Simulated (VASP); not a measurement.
# ZrS: vibrations by perturbation theory with PBEsol

The system is ZrS.

```
Zr S
1.0
     0.00000    2.54280    2.54280
     2.54280    0.00000    2.54280
     2.54280    2.54280    0.00000
Zr S
1 1
Direct
  0.00000 0.00000 0.00000
  0.50000 0.50000 0.50000
```

```json
{
  "Program": "VASP 6.6.1",
  "Task": "vibrations by perturbation theory",
  "Functional": "PBEsol",
  "Potentials or basis": "VASP PAW PBE potentials, release 64 (Zr_sv, S)",
  "Cutoff": "520 eV",
  "k mesh": "14 × 14 × 14",
  "Occupations": "fermi-dirac, width 0.15 eV",
  "Spin": "no spin polarisation",
  "Dipole correction": "no",
  "Further INCAR settings": "ALGO = Normal; EDIFF = 1e-08; IBRION = 8; NSW = 1"
}
```

* Highest phonon frequency at Γ, LO-TO splitting left out: 300 cm⁻¹

Phonon frequencies in cm⁻¹ (negative: imaginary):
```tsv
q point	frequencies
(0.000, 0.000, 0.000)	-1 -1 -1 300 300 300
```

Run time: 5.9 min on 1 thread of Intel(R) Xeon(R) Platinum 8375C CPU @ 2.90GHz (Ice Lake) (shared host), peak memory 0.37 GiB.

Caveat: the cell stands under pressure or tension, which shifts response properties.

A second look at the settings:

There is a warning in the output of the VASP run above:

```
Your highest band is occupied at some k-points! Unless you are
performing a calculation for an insulator or semiconductor, without
unoccupied bands, you have included TOO FEW BANDS!! Please increase
the parameter NBANDS in file INCAR to ensure that the highest band
is unoccupied at all k-points. It is always recommended to include
a few unoccupied bands to accelerate the convergence of
molecular-dynamics runs (even for insulators or semiconductors),
since the presence of unoccupied bands improves wavefunction
prediction and helps to suppress 'band-crossings'.
```

With 13 bands the highest one wasn't always empty. A run without an empty band can't tell whether further states should be occupied, and if they should, its results are off.

So the calculation was run again with this line in the INCAR, and nothing else changed:

```
NBANDS = 19
```

The warning no longer appears.

|  | first run | second run |
| --- | --- | --- |
| highest mode of the calculated cell (cm⁻¹) | 300 | 299 |

Here the values hardly move, which could only be known by checking.

Both runs used VASP 6.6.1, the later one in a build with local bug fixes. The second took 6.4 min on one core of an Intel Xeon Platinum 8259CL, on a shared host.

Launch command:

```sh
cat potpaw_PBE.64/Zr_sv/POTCAR potpaw_PBE.64/S/POTCAR > POTCAR
mpirun -np 1 vasp_std > vasp.out
```
